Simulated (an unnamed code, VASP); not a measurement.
## LiPS3 in two plane-wave programs

One calculation is typed for both programs; each brings its own data sets. How far apart do they land? The cell is taken from a series of runs on this material, whose earlier steps may have relaxed, scaled, displaced or heated it; both programs get it as it stands.

Calculated with the unnamed code; plane waves, with VASP 6.6.1 beside it; HSE06 form with 15 % exact exchange, screening 0.2078 1/A.

## (1) Starting point

The structure is monoclinic, space group C2/m (No. 12). The conventional cell has a = 11.116 Å, b = 7.007 Å, c = 6.525 Å, α = 90.00°, β = 125.57°, γ = 90.00°. Nearest to Li lie 4 S at 2.54 to 2.58 Å. Nearest to P lie 4 S at 1.99 to 2.15 Å. Nearest to S lie 2 P at 2.15 Å. Nearest to S lie 1 P at 2.01 Å and 2 Li at 2.58 Å. Nearest to S lie 1 P at 1.99 Å and 2 Li at 2.54 Å. Farther neighbours and most contacts between anions are not listed.

Structure file:

```cif
data_structure
_symmetry_space_group_name_H-M 'C2/m'
_symmetry_Int_Tables_number 12
_cell_length_a 11.1156
_cell_length_b 7.0070
_cell_length_c 6.5251
_cell_angle_alpha 90.000
_cell_angle_beta 125.572
_cell_angle_gamma 90.000
_cell_volume 413.38
loop_
_atom_site_label
_atom_site_type_symbol
_atom_site_symmetry_multiplicity
_atom_site_Wyckoff_symbol
_atom_site_fract_x
_atom_site_fract_y
_atom_site_fract_z
_atom_site_occupancy
Li1 Li 4 g 0.00000 0.24088 0.00000 1
P1 P 4 i 0.65352 0.50000 0.57801 1
S1 S 4 h 0.00000 0.77597 0.50000 1
S2 S 4 i 0.69711 0.50000 0.31871 1
S3 S 4 i 0.82277 0.50000 0.94081 1
```

## (2) the unnamed code: G0W0 gap, HSE06 form with 15 % exact exchange, screening 0.2078 1/A

The unnamed code runs on its PAW soft_1 files.

Quasiparticle shifts depend on high empty states and on the cores, so they are the hardest test of two PAW sets.

File input.yaml:

```yaml
crystal:
  lattice:
    - [5.5578, -3.5035, 0.0]
    - [5.5578, 3.5035, 0.0]
    - [-3.7957895619, 0.0, 5.3074392707]
  atoms:
    - { symbol: Li, position: [0.7591184309, 0.2408815691, 0.0] }
    - { symbol: Li, position: [0.2408815691, 0.7591184309, 0.0] }
    - { symbol: P, position: [0.1535229576, 0.1535229576, 0.5780140654] }
    - { symbol: P, position: [0.8464770424, 0.8464770424, 0.4219859346] }
    - { symbol: S, position: [0.2240344925, 0.7759655075, 0.5] }
    - { symbol: S, position: [0.7759655075, 0.2240344925, 0.5] }
    - { symbol: S, position: [0.197106774, 0.197106774, 0.3187113102] }
    - { symbol: S, position: [0.802893226, 0.802893226, 0.6812886898] }
    - { symbol: S, position: [0.3227742362, 0.3227742362, 0.940813349] }
    - { symbol: S, position: [0.6772257638, 0.6772257638, 0.059186651] }
kpoints:
  mp_grid: { grid: [2, 2, 2] }
hamiltonian:
  xc:
    exchange: pbe
    correlation: pbe
    exx: { coeff: 0.15, omega: 0.2078 }
  pseudopotentials: { kind: paw, paw: { folder: soft_1 } }
scf:
  occupations: { method: fixed }
gw:
  n_empty_bands: 862
  ecut_chi: 150.0
  qp_bands: [v3, c3]
  qp_kpoints: band_edges
  screening: { model: contour_deformation }
```

Launch:

```
> dft run input.yaml --threads 2 --pin off --max-ram 92160MiB --backend cuda --events-out ev --progress --plain --runs-dir out --devices 1 --max-vram 13GiB
```

Numbers of over 12 decimals in the logs are rounded to 6 here.

The program printed:

```text
GPUs: using 1 of 1 available (devices: 1).
Engine: dft, x86_64-unknown-linux-gnu
Pseudopotentials: kind: paw
Pseudopotential: Li, paw, valence charge 3, recommended cutoff 420 eV (normal), soft_1/Li.paw
Pseudopotential: P, paw, valence charge 5, recommended cutoff 420 eV (normal), soft_1/P.paw
Pseudopotential: S, paw, valence charge 6, recommended cutoff 420 eV (normal), soft_1/S.paw
Functional definition: unnamed
  parameter a_1 = 0.15
  parameter omega_1 = 0.2078/angstrom
  exchange = pbe_x + (-a_1)*pbe_x_sr(omega_1) + a_1*exact_x_sr(omega_1)
  correlation = pbe_c
davidson cushion auto → on  (no smearing: the cushion is to keep the highest requested band from converging to the state above it; pin scf.eigensolver.cushion to override)
device memory: the entry about to start is reckoned to put 1.9 GiB on a device that reports 52.9 GiB free (of which the cap on the GPU budget leaves the run 13.0 GiB)
GPU FFT provider: cuFFT
GPU libraries: cuBLAS 13.8.2, cuFFT 12.4.0, cuSOLVER 12.3.4
Crystal: 10 atoms, lattice volume = 206.690 Å³
Basis set: ecut = 420 eV, 3981 PW (Γ)
Bands: 36, of which v1, the nominal top of the filled ones, is band 26 counted from 1 (25 counted from 0)
Symmetry: 4 space group operations
Space group: C2/m (ITA 12), of the structure as read, at distance tolerance 5.9e-5 Å
k-points: 6 of 8
Non-local potential: Li, projectors of the file, l = 0: 3, l = 1: 2, l = 2: 1
Non-local potential: P, projectors of the file, l = 0: 2, l = 1: 2, l = 2: 1
Non-local potential: S, projectors of the file, l = 0: 2, l = 1: 2, l = 2: 1
PAW form: soft (Blöchl's): semilocal exchange-correlation on the pseudo side does not see the compensation charge
PAW frozen core: P, regenerated for the run's functional, and the local potential with it (the file was generated under x = pbe(κ = 0.804, μ = 0.219515), c = pbe(β = 0.066725))
PAW frozen core: S, regenerated for the run's functional, and the local potential with it (the file was generated under x = pbe(κ = 0.804, μ = 0.219515), c = pbe(β = 0.066725))
PAW one-centre angular grid: Li, 110 points (default); XC on 160 Gauss nodes
PAW one-centre angular grid: P, 110 points (default); XC on 64 Gauss nodes
PAW one-centre angular grid: S, 110 points (default); XC on 64 Gauss nodes
Initial density: superposition of atomic densities (chi_scale 0.1, normalization cell, long waves kept (reshape's long-wave potential 0.03 eV rms))
Initial wavefunctions: pseudopotential atomic-orbital guess
GPU buffer pool allocated for 91125 grid points (all kernels)
GPU transforms: local potential and band sums: pruned to the plane-wave sphere, on 45×45×45
Functional: x = pbe(κ = 0.804, μ = 0.219515), c = pbe(β = 0.066725), warm-up for x = pbe(κ = 0.804, μ = 0.219515) + 0.15 (exact − pbe) at short range (hse, ω = 0.2078 Å⁻¹), c = pbe(β = 0.066725)
SCF iter   1: F=—  HF=-7340.490909 eV  |F-HF|=—  |Δ(HF+E_count)|=         —  Δρ=4.45e-2  dr2=6.16e0  ethr=1.00e-1  ⟨swp⟩=5.8  Hψ=771  notcnv=0
preconditioner: auto → none  [insulator: Δε(μ)=2.623 eV  Ē_g=10.374 eV  n_scr=34 (ndim 8)  ℏωp=17.9 eV  f_vac=0.000]
SCF iter   2: F=—  HF=-7339.090374 eV  |F-HF|=—  |Δ(HF+E_count)|=    1.40e0  Δρ=2.24e-2  dr2=1.62e0  ethr=1.18e-2  ⟨swp⟩=4.5  Hψ=636  notcnv=0  defer=1
SCF iter   3: F=—  HF=-7338.811141 eV  |F-HF|=—  |Δ(HF+E_count)|=   2.79e-1  Δρ=1.18e-2  dr2=3.58e-1  ethr=3.12e-3  ⟨swp⟩=3.7  Hψ=590  notcnv=0
SCF iter   4: F=—  HF=-7338.759204 eV  |F-HF|=—  |Δ(HF+E_count)|=   5.19e-2  Δρ=5.38e-3  dr2=5.62e-2  ethr=6.89e-4  ⟨swp⟩=3.0  Hψ=539  notcnv=0
iter 5 solved again at ethr=8.31e-6 eV; its pass at ethr=1.08e-4 eV (dr2=4.32e-3 eV) is discarded
SCF iter   5: F=—  HF=-7338.752674 eV  |F-HF|=—  |Δ(HF+E_count)|=   6.53e-3  Δρ=1.57e-3  dr2=4.22e-3  ethr=8.31e-6  ⟨swp⟩=3.2  Hψ=1065  notcnv=0  defer=1
SCF iter   6: F=-7338.752888 eV  HF=-7338.752778 eV  |F-HF|=1.10e-4  |Δ(HF+E_count)|=   1.04e-4  Δρ=3.75e-4  dr2=2.02e-4  ethr=8.12e-6  ⟨swp⟩=3.8  Hψ=538  notcnv=0  defer=1
SCF 1 stopped early in 6 iterations: F = -7338.752888 eV  dr2 = 2.02e-4
  greatest PAW one-centre occupation: 1.000 electrons in one spin orbital (limit 2), on the Li atom at site 1 (counted from 0), in its partial waves of l = 0
device memory: the entry about to start is reckoned to put 2.4 GiB on a device that reports 52.9 GiB free (of which the cap on the GPU budget leaves the run 13.0 GiB)
GPU FFT provider: cuFFT
GPU libraries: cuBLAS 13.8.2, cuFFT 12.4.0, cuSOLVER 12.3.4
Initial density: handed on by an earlier stage of this run
Initial wavefunctions: those handed on with the density
GPU buffer pool allocated for 91125 grid points (all kernels)
GPU transforms: local potential and band sums: pruned to the plane-wave sphere, on 45×45×45
Functional: x = pbe(κ = 0.804, μ = 0.219515) + 0.15 (exact − pbe) at short range (hse, ω = 0.2078 Å⁻¹), c = pbe(β = 0.066725)
[...]
SCF 2 stopped early in 6 iterations: F = -7341.365395 eV  dr2 = 2.59e-6
  greatest PAW one-centre occupation: 0.999 electrons in one spin orbital (limit 2), on the Li atom at site 1 (counted from 0), in its partial waves of l = 0
hybrid outer 1: dexx = +4.595e-3 eV, tail = 6.76e-6 eV
GPU FFT provider: cuFFT
GPU libraries: cuBLAS 13.8.2, cuFFT 12.4.0, cuSOLVER 12.3.4
GPU buffer pool allocated for 91125 grid points (all kernels)
[...]
Exchange-term sweep: 0 of 6 (spin, k) points
Exchange-term sweep: 1 of 6 (spin, k) points
Exchange-term sweep: 2 of 6 (spin, k) points
Exchange-term sweep: 3 of 6 (spin, k) points
Exchange-term sweep: 4 of 6 (spin, k) points
Exchange-term sweep: 5 of 6 (spin, k) points
Exchange-term sweep: 6 of 6 (spin, k) points
G₀W₀ screening: q 1/6
[... further progress lines ...]
device memory: the entry about to start is reckoned to put 0.8 GiB on a device that reports 50.6 GiB free (of which the cap on the GPU budget leaves the run 13.0 GiB)
NSCF: frozen V_eff on 1 k-points
device memory: the entry about to start is reckoned to put 0.8 GiB on a device that reports 50.6 GiB free (of which the cap on the GPU budget leaves the run 13.0 GiB)
NSCF: frozen V_eff on 1 k-points
device memory: the entry about to start is reckoned to put 0.8 GiB on a device that reports 50.8 GiB free (of which the cap on the GPU budget leaves the run 13.0 GiB)
NSCF: frozen V_eff on 1 k-points
hybrid SCF converged: 2 outer / 8 inner (+6 warm-up), last move |dexx| = 3.75e-8 eV, tail = 2.47e-8 eV
Stability not checked: this state was not tested for a lower state beside it, because the functional holds exact exchange (a hybrid, or Hartree-Fock), whose exchange loop this test does not read (fock_operator; see scf.lower_state_search)
Free energy (F): -7341.365358 eV
Frozen-core exchange: fock
Harris-Foulkes:  -7341.365358 eV  (|F-HF|=2.07e-9)
Internal energy: -7341.365358 eV  (E = F + TS)
E sigma→0 (E₀):  -7341.365358 eV
Fermi energy:    3.419552 eV
--- Per-component energies (eV) ---
  E_band       = -302.017914
  E_kinetic    = 809.282937
  E_local      = -1400.978205  (includes V_loc(G=0)·N_el)
  E_nonlocal   = 228.270211
  E_hartree    = 426.706889
  E_xc         = -617.488281
  E_vxc        = -568.375183  (∫ρ·V_xc dr)
  E_exx        = -64.231897  (= α·E_x^exact, valence–valence)
  E_paw        = -4833.694474  (= ΣΔE_a)
  E_vpaw       = -95.168885  (= ΣTr[D̂ρ^β])
  E_aug_tail   = 0.000511  (compensation charges beyond the density's cutoff)
  E_ewald      = -1888.804300
  E_core_change = -0.428749  (= ΣΔE_core)
  E_smearing   = -0.000000  (= −TS)
  E_closure    = -0.000000  (closes the sum)
  Σ components = -7341.365358   (vs F -7341.365358, Δ=-9.09e-13)
--- Band table (eV; the first three rows and the last of 6) ---
  k-point 0: bands = [... 22 lower, 2.6210, 2.9090, 3.0214, 3.4196, 6.1567, 6.6977, 7.0976, 7.9198, ... 2 higher]
  k-point 1: bands = [... 22 lower, 2.6666, 2.6720, 2.7035, 2.7196, 5.7710, 6.6718, 6.8090, 8.0414, ... 2 higher]
  k-point 2: bands = [... 22 lower, 2.3577, 2.6588, 2.8067, 2.9178, 5.9978, 6.9351, 7.2439, 7.8822, ... 2 higher]
  k-point 5: bands = [... 22 lower, 2.6838, 2.6842, 2.7451, 2.8837, 6.5176, 6.8150, 7.5563, 7.8816, ... 2 higher]
  guard bands above this table: 4 of the run's 36 bands. The solve was not asked for them (output.publish_guard_bands: true or output.eigenvalues: true publishes all)
--- G₀W₀: contour deformation, 6 samples at zero and on the imaginary axis and 1 off it, 8 q-points, 862 empty bands' worth ---
  eigenvalues of the whole cell's RPA ε∞ on this k-mesh (on a slab, of 1 + 4πα/V) = 3.9697, 4.2944, 5.2638; static W/v taken at q = 0 is 0.222983
  gw.qp_kpoints: band_edges: 6 of 6 stored k-points solved, in 1 pass; an edge of the gap read off the rows below is read off those points alone
    ik  band        ε_KS         Σx   Σc(E_QP)       V_xc       Z   E_QP_lin       E_QP  E_QP is
     0    24      2.9090   -18.1631     1.8031   -15.6717  0.7662     2.2134     2.2207  root
     0    25      3.0214   -17.9144     1.8366   -15.3737  0.7661     2.3095     2.3174  root
     0    26      3.4196   -18.4813     1.9587   -15.8081  0.7665     2.6973     2.7050  root
     0    27      6.1567    -9.8497    -4.0224   -14.2911  0.7748     6.5783     6.5757  root
     0    28      6.6977    -8.8974    -3.9395   -13.2151  0.7848     7.0778     7.0760  root
     0    29      7.0976   -10.0473    -4.3277   -14.8415  0.7815     7.5672     7.5641  root
     1    24      2.6720   -17.8056     2.1171   -14.9419  0.7604     1.9153     1.9256  root
     1    25      2.7035   -17.9631     2.1002   -15.1376  0.7620     1.9689     1.9783  root
     1    26      2.7196   -17.9317     1.9293   -15.2970  0.7638     2.0059     2.0141  root
     1    27      5.7710    -9.2794    -4.0397   -13.7462  0.7796     6.2005     6.1980  root
     1    28      6.6718    -7.5184    -3.9674   -11.8427  0.7953     7.0303     7.0287  root
     1    29      6.8090    -8.6307    -4.0042   -13.0170  0.7835     7.1931     7.1911  root
     2    24      2.6588   -17.8695     2.1375   -14.9925  0.7610     1.9095     1.9194  root
     2    25      2.8067   -17.8885     2.0360   -15.1111  0.7631     2.0557     2.0653  root
     2    26      2.9178   -18.1018     1.9960   -15.3872  0.7640     2.1907     2.1992  root
     2    27      5.9978    -9.0468    -4.0708   -13.5407  0.7809     6.4234     6.4209  root
     2    28      6.9351    -8.5302    -3.9759   -12.8802  0.7834     7.3112     7.3093  root
     2    29      7.2439    -9.3427    -4.2804   -14.0966  0.7803     7.7206     7.7172  root
     3    24      2.6571   -17.8631     2.1325   -14.9914  0.7608     1.9080     1.9179  root
     3    25      2.7802   -18.0678     2.0284   -15.3109  0.7632     2.0427     2.0518  root
     3    26      3.0710   -18.2787     2.0318   -15.5226  0.7650     2.3382     2.3467  root
     3    27      6.1477    -9.2397    -4.0971   -13.7677  0.7776     6.5813     6.5786  root
     3    28      7.1192    -9.0883    -4.0591   -13.5460  0.7797     7.5201     7.5178  root
     3    29      7.1714    -8.5204    -4.1241   -13.0631  0.7855     7.5925     7.5900  root
[...]
4    28      7.1895    -8.4973    -4.0574   -12.9244  0.7826     7.5611     7.5591  root
     4    29      7.3569    -8.8963    -4.3573   -13.7401  0.7804     7.8470     7.8434  root
     5    24      2.6842   -17.5865     2.0401   -14.8005  0.7622     1.9282     1.9383  root
     5    25      2.7451   -17.8951     2.0267   -15.1423  0.7622     2.0099     2.0190  root
     5    26      2.8837   -18.2392     2.0531   -15.4676  0.7638     2.1567     2.1651  root
     5    27      6.5176    -9.6495    -4.1283   -14.2192  0.7734     6.9620     6.9590  root
     5    28      6.8150    -8.5364    -4.0054   -12.9379  0.7898     7.2131     7.2110  root
     5    29      7.5563    -9.0465    -4.1798   -13.6366  0.7763     7.9694     7.9666  root
```

Wall time 75 s (1 × NVIDIA H100 80GB HBM3 (shared by up to 6 runs) with 2 threads of AMD EPYC 7R13 (Zen 3), shared host); peak memory 2.1 GiB.

## Correction: the share of exact exchange, and the frequency grid

Step 3, named below, is in a later part.

The two programs did not start from the same functional. The comparison was meant to have 15 % exact exchange, as the headings say and as the unnamed code was given, but the INCAR of VASP's run of step 3 has AEXX = 0.25. That is a valid input, so VASP had no reason to object, and the first comparison says nothing about the programs. The ground state, the empty bands and the GW step all have to be run again with the right share.

The frequency grid is coarse too. The input set NOMEGA = 64 and nothing else about the grid, which reaches 211 eV with a spacing of 1.12 eV near 10 eV. Unless CSHIFT is set, fewer frequencies also mean a wider broadening of the response, and a wide broadening shifts the quasiparticle levels.

The rerun takes more frequencies, sets the end of the grid's dense part (OMEGAMAX), and fixes CSHIFT so that grid and broadening can be tested one at a time. After a fresh ground state and empty bands, the GW step runs with these changes:

```diff
-AEXX = 0.25
+AEXX = 0.15
-HFSCREEN = 0.2
+HFSCREEN = 0.2078
-NOMEGA = 64
+NOMEGA = 384
+MAXMEM = 1400
+OMEGAMAX = 30
+CSHIFT = 0.2
```

MAXMEM only caps each rank's memory. Started by `mpirun -np 24 vasp_std`, it gives these band edges in OUTCAR:

```text
 k-point   1 :       0.0000    0.0000    0.0000
  band No.  KS-energies  QP-energies   sigma(KS)   V_xc(KS)     V^pw_x(r,r')   Z            occupation Imag(sigma)
    ...
     26       2.2845       1.5902     -14.5943     -13.6849     -16.3576       0.7635       2.0000       0.0191
    ...
 k-point   4 :       0.0000    0.0000    0.5000
  band No.  KS-energies  QP-energies   sigma(KS)   V_xc(KS)     V^pw_x(r,r')   Z            occupation Imag(sigma)
    ...
     27       4.6353       5.0648     -11.0463     -11.6004      -7.1416       0.7751       0.0000      -0.0494
```

One finer run alone wouldn't show convergence, so it is part of a series:

| run | NOMEGA | OMEGAMAX (eV) | CSHIFT (eV) | spacing near 10 eV (eV) | gap (eV) |
| --- | --- | --- | --- | --- | --- |
| first run | 64 | default | default | 1.12 | 3.721 |
| with AEXX mended | 64 | default | default | 0.89 | 3.517 |
| test | 192 | 30 | 0.4 | 0.30 | 3.486 |
| test | 192 | 30 | 0.2 | 0.30 | 3.477 |
| rerun | 384 | 30 | 0.2 | 0.15 | 3.475 |

Doubling the grid from 192 to 384 points moves the gap by 2 meV. Halving the broadening from 0.4 to 0.2 eV moves it by 9 meV. So the frequency integration is now good to about 0.02 eV. The first run was on 1 × NVIDIA H100 80GB HBM3 (shared with other runs) with 1 MPI rank × 4 threads of AMD EPYC 7R13 (Zen 3), shared host. The new runs used another build of VASP 6.6.1, on 24 MPI ranks of AMD EPYC (Zen 3) in a virtual machine, shared host.

The quasiparticle gap on this mesh is 3.47 eV, not 3.72 eV: the first set-up put it 0.25 eV (7 %) too high. The smallest direct gap goes from 4.10 to 3.85 eV. Convergence in the bands, the response cutoff and the k mesh is a separate matter, which this test doesn't settle.

[end of part 1 of 2]

[Lines on the potential files, build, host, timing and source positions are cut from VASP's logs without a mark.]

[Logs are printed without paths, hosts, clocks, repeated set-up lines and the standing remarks that a program may print on its own settings, such as how far it seeks lower states.]

[Hosts, paths, dates, database ids (printed as entryN), source tags and the programs' standing remarks are cut or masked in the printed files.]

[VASP runs that did not converge can be left out without a line of their own.]
